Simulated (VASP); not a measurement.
# Pt (Cmce) in VASP: a series of runs, part 2 of 2

VASP 6.6.1.

## Step 4: Relaxation of cell and atoms, PBE

This run uses another cell than the first one, of 16.54 Å³/atom, 0.993 times its volume.

Input file INCAR:

```
PREC = Accurate
ENCUT = 600
EDIFF = 1E-7
ISMEAR = 0
SIGMA = 0.1
LREAL = F
LASPH = T
NELM = 100
ALGO = Normal
ISIF = 3
LWAVE = F
LCHARG = F
GGA = PE
IBRION = 2
NSW = 90
EDIFFG = -0.04
```

Input file KPOINTS:

```
Automatic mesh
0
Gamma
  6 6 4
```

Input file POSCAR:

```
Pt
1.0
    1.5794096832     -5.0102119859      0.0000000000
    1.5794096832      5.0102119859      0.0000000000
    0.0000000000      0.0000000000      4.1799482854
Pt
4
Direct
    0.0980000000      0.9020000000      0.9100000000
    0.5980000000      0.4020000000      0.5900000000
    0.9020000000      0.0980000000      0.0900000000
    0.4020000000      0.5980000000      0.4100000000
```

Potentials or basis: VASP PAW PBE potentials, release 64 (Pt).

The run is started by

```
$ cat potpaw_PBE.64/Pt/POTCAR > POTCAR
$ mpirun -np 1 vasp_std > vasp.out
```

OUTCAR:

```text
PREC = Accurate
   ENCUT = 600
   EDIFF = 1E-7
   ISMEAR = 0
   LREAL = F
   LASPH = T
   NELM = 100
   ISIF = 3
   GGA = PE
   IBRION = 2
   NSW = 90
   EDIFFG = -0.04

 ion  position               nearest neighbor table
   1  0.098  0.902  0.910-   2 2.07   2 2.07   3 2.10   2 3.25   2 3.25   4 3.27   4 3.27   4 3.27
                             4 3.27
   2  0.598  0.402  0.590-   1 2.07   1 2.07   4 2.10   1 3.25   1 3.25   3 3.27   3 3.27   3 3.27
                             3 3.27
   3  0.902  0.098  0.090-   4 2.07   4 2.07   1 2.10   4 3.25   4 3.25   2 3.27   2 3.27   2 3.27
                             2 3.27
   4  0.402  0.598  0.410-   3 2.07   3 2.07   2 2.10   3 3.25   3 3.25   1 3.27   1 3.27   1 3.27
                             1 3.27

  LATTYP: Found a base centered orthorhombic cell.
 ALAT       =     3.1588193664
 B/A-ratio  =     3.1722054380
[... 198 lines left out ...]
  Total       74.9296654     44.0654716     56.1328370      0.0000000      0.0000000      0.0000000
  in kB     1814.7323166   1067.2279802   1359.4892336      0.0000000      0.0000000      0.0000000
  external PRESSURE =    1413.8165101 kB  Pullay stress =       0.0000000 kB
[... 1410 lines left out ...]
     23       2.8007      0.00000
     24       3.2740      0.00000

 [... further k-points ...]

[... ionic steps 4 to 26 ...]

--------------------------------------- Ionic step       27  -------------------------------------------

 number of electron      40.0000006 magnetization

------------------------ aborting loop because EDIFF is reached ----------------------------------------
[... 728 lines left out ...]
--------------------------------------- Ionic step       29  -------------------------------------------

 number of electron      40.0000007 magnetization

 Free energy of the ion-electron system (eV)
  ---------------------------------------------------
  ext. energy  EPLUGINS =         0.00000000
  ---------------------------------------------------
  free energy    TOTEN  =       -24.24349407 eV

  energy without entropy =      -24.22342836  energy(sigma->0) =      -24.23346121

 E-fermi :   9.9828     XC(G=0): -12.9975

 val. band max:        9.9797936293   @ k =  -0.3333   0.3333   0.2500
 cond. band min:       9.9899515868   @ k =  -0.3333   0.1667   0.0000
 fundamental gap:      0.0101579574
 Fermi energy:         9.9828004341
[... 679 lines left out ...]
  FREE ENERGIE OF THE ION-ELECTRON SYSTEM (eV)
  ---------------------------------------------------
  free  energy   TOTEN  =       -24.2434940656 eV

  energy  without entropy=      -24.2234283624  energy(sigma->0) =      -24.23346121

 reached required accuracy - stopping structural energy minimisation
```

OSZICAR:

```text
N       E                     dE             d eps       ncg     rms          rms(c)
DAV:   1     0.298148475067E+03    0.29815E+03   -0.22791E+04  1872   0.179E+03
DAV:   2     0.299183836216E+01   -0.29516E+03   -0.28782E+03  2192   0.361E+02
DAV:   3    -0.801950898607E+01   -0.11011E+02   -0.10626E+02  2192   0.647E+01
DAV:   4    -0.816164127593E+01   -0.14213E+00   -0.14201E+00  2024   0.748E+00
[... 338 lines left out ...]
DAV:   3    -0.242435198145E+02    0.24277E-03   -0.59253E-04  2040   0.160E-01    0.668E-02
DAV:   4    -0.242434949794E+02    0.24835E-04   -0.62632E-05  2032   0.483E-02    0.129E-02
DAV:   5    -0.242434943578E+02    0.62154E-06   -0.31072E-06  2056   0.108E-02    0.494E-03
DAV:   6    -0.242434940916E+02    0.26628E-06   -0.23582E-07  1464   0.327E-03    0.864E-04
DAV:   7    -0.242434940656E+02    0.25922E-07   -0.20007E-08  1000   0.919E-04
  29 F= -.24243494E+02 E0= -.24233461E+02  d E =-.898637E-03
```

Run time: 15 min. Hardware: 1 thread of Intel Xeon 6975P-C (Granite Rapids), shared host; peak memory 0.29 GiB.

Results:

* Free energy: -24.2435 eV
* Relaxed volume: 16.24 Å³/atom
* Relaxed cell: a = 5.200 Å, b = 5.200 Å, c = 4.744 Å, α = 90.00°, β = 90.00°, γ = 149.57°
* Space group after relaxing (to 0.05 Å): Fmmm (No. 69)
* Energy gained by relaxing: 4395.2 meV/atom
* Ionic steps: 29
* Pressure after relaxing: -0.1 GPa
* Largest force after relaxing: 0.037 eV/Å

Forces on the atoms (eV/Å):
```
Pt   0.000 -0.006  0.037
Pt   0.000 -0.006 -0.037
Pt   0.000  0.006 -0.037
Pt   0.000  0.006  0.037
```

Step by step:
| step | energy change (eV) | largest force (eV/Å) | pressure (GPa) | volume (Å³) |
| --- | --- | --- | --- | --- |
| 1 | 0.0000 | 18.9765 | 141.38 | 66.15 |
| 2 | 3.1812 | 0.9565 | -9.05 | 323.44 |
| 3 | 0.6709 | 1.0974 | -6.90 | 261.74 |
| 4 | -0.2433 | 1.1069 | -7.45 | 234.72 |
| 5 | -7.1794 | 0.3897 | -20.59 | 133.42 |
| 6 | -12.8988 | 0.1072 | -25.57 | 95.96 |
| 7 | -14.8118 | 1.8210 | -12.45 | 80.16 |
| 8 | -14.8331 | 2.8267 | -4.10 | 76.42 |
| 9 | -14.8596 | 2.3751 | -7.92 | 77.94 |
| 10 | -14.8588 | 2.4447 | -7.34 | 77.69 |
| 11 | -15.9241 | 1.9121 | -2.85 | 70.59 |
| 12 | -16.1133 | 1.2343 | 10.10 | 65.43 |
| 13 | -16.1413 | 1.4911 | 5.35 | 66.84 |
| 14 | -16.6243 | 0.1066 | 5.43 | 65.52 |
| 15 | -16.6813 | 0.7983 | 7.52 | 64.87 |
| 16 | -16.9123 | 0.4084 | -2.65 | 67.26 |
| 17 | -16.9249 | 0.2928 | -5.32 | 68.07 |
| 18 | -17.0344 | 0.1816 | -2.65 | 66.90 |
| 19 | -17.1032 | 0.1081 | 1.43 | 65.48 |
| 20 | -17.2100 | 0.2218 | 1.56 | 65.12 |
| 21 | -17.4871 | 0.4592 | 4.19 | 63.91 |
| 22 | -15.8810 | 0.6928 | 33.14 | 60.70 |
| 23 | -17.4985 | 0.4742 | 4.88 | 63.73 |
| 24 | -17.5004 | 0.4922 | 5.57 | 63.58 |
| 25 | -17.5617 | 0.3152 | -0.09 | 65.02 |
| 26 | -17.5633 | 0.2847 | -1.08 | 65.31 |
| 27 | -17.5755 | 0.1875 | -0.38 | 65.07 |
| 28 | -17.5800 | 0.0826 | 0.44 | 64.83 |
| 29 | -17.5809 | 0.0375 | -0.12 | 64.97 |

Final structure:
```
CELL_PARAMETERS angstrom
1.36475 -5.01792 0.00000
1.36475 5.01792 0.00000
0.00000 0.00000 4.74357
ATOMIC_POSITIONS crystal
Pt 0.13047 0.86953 0.99966
Pt 0.63047 0.36953 0.50034
Pt 0.86953 0.13047 0.00034
Pt 0.36953 0.63047 0.49966
```

Levels at points of the mesh, in eV from the Fermi level:
```tsv
k point	band 17	band 18	band 19	band 20	band 21	band 22	band 23	band 24
(0.00, 0.00, 0.00)	-0.96	-0.84	-0.42	-0.17	0.44	0.53	0.92	4.26
(0.50, 0.00, 0.00)	-1.34	-1.34	0.08	0.08	2.40	2.40	4.50	4.50
(0.50, 0.50, 0.00)	-1.20	-0.74	-0.17	0.27	0.35	0.62	2.79	3.42
(0.00, 0.00, 0.50)	-1.57	-1.57	-1.11	-1.11	-1.08	-1.08	3.14	3.14
(0.50, 0.00, 0.50)	0.45	0.45	0.53	0.53	2.07	2.07	3.15	3.15
(0.50, 0.50, 0.50)	-1.47	-1.47	-1.37	-1.37	-1.35	-1.35	0.05	0.05
```

Caveat: the k points lie up to 0.40 Å⁻¹ apart in the final cell; the bands computed are all filled at some k points, so no gap is given; spin-orbit coupling is left out, which moves the levels of the heavy elements.

## Step 5: Overview

| task | cell | cutoff (eV) | gap on the mesh (eV) | pressure (GPa) | largest force (eV/Å) |
| --- | --- | --- | --- | --- | --- |
| single point | a = 4.214, b = 4.214, c = 4.288 Å, angles 90.0, 90.0, 118.9°, 4 atoms | 520 | none | 33.6 | 2.22 |
| single point | a = 5.253, b = 5.253, c = 4.180 Å, angles 90.0, 90.0, 145.0°, 4 atoms | 520 | none | 141.3 | 18.98 |
| relaxation of cell and atoms | relaxed from a = 5.253, b = 5.253, c = 4.180 Å, angles 90.0, 90.0, 145.0°, 4 atoms | 600 | - | -0.1 | 0.04 |

Alike in all rows: level PBE; potentials or basis VASP PAW PBE potentials, release 64 (Pt); no spin polarisation; k mesh 6 × 6 × 4; smearing gaussian 0.1 eV.

Caveats: all runs use coarse meshes; spin-orbit coupling is left out, which moves the levels of the heavy elements; forces of over 1 eV/Å act on the atoms, so gaps and moduli don't describe the material at rest (some runs); the bands computed are all filled at some k points, so no gap is given (some runs).

Absolute energies hang on the potentials; compare differences alone.

Refining the calculation:

The output of one of the VASP runs behind these results (Pt, PBE, 6×6×4 mesh) holds a warning:

```
Your highest band is occupied at some k-points! Unless you are
performing a calculation for an insulator or semiconductor, without
unoccupied bands, you have included TOO FEW BANDS!! Please increase
the parameter NBANDS in file INCAR to ensure that the highest band
is unoccupied at all k-points. It is always recommended to include
a few unoccupied bands to accelerate the convergence of
molecular-dynamics runs (even for insulators or semiconductors),
since the presence of unoccupied bands improves wavefunction
prediction and helps to suppress 'band-crossings'.
```

With 24 bands the highest one wasn't always empty. A run without an empty band can't tell whether further states should be occupied, and if they should, its results are off.

So the calculation was run again with this line in the INCAR, and nothing else changed:

```
NBANDS = 34
```

The warning no longer appears.

|  | first run | second run |
| --- | --- | --- |
| energy per atom, σ → 0 (eV) | -6.0584 | -6.0584 |
| relaxed volume per atom (Å³) | 16.24 | 16.24 |
| relaxed length of the first cell vector (Å) | 5.200 | 5.200 |
| relaxed length of the third cell vector (Å) | 4.744 | 4.743 |

Here the values hardly move, which could only be known by checking.

Both runs used VASP 6.6.1, the later one in a build with local bug fixes. The second took 19 min on one core of an Intel Xeon 6975P-C, on a shared host.
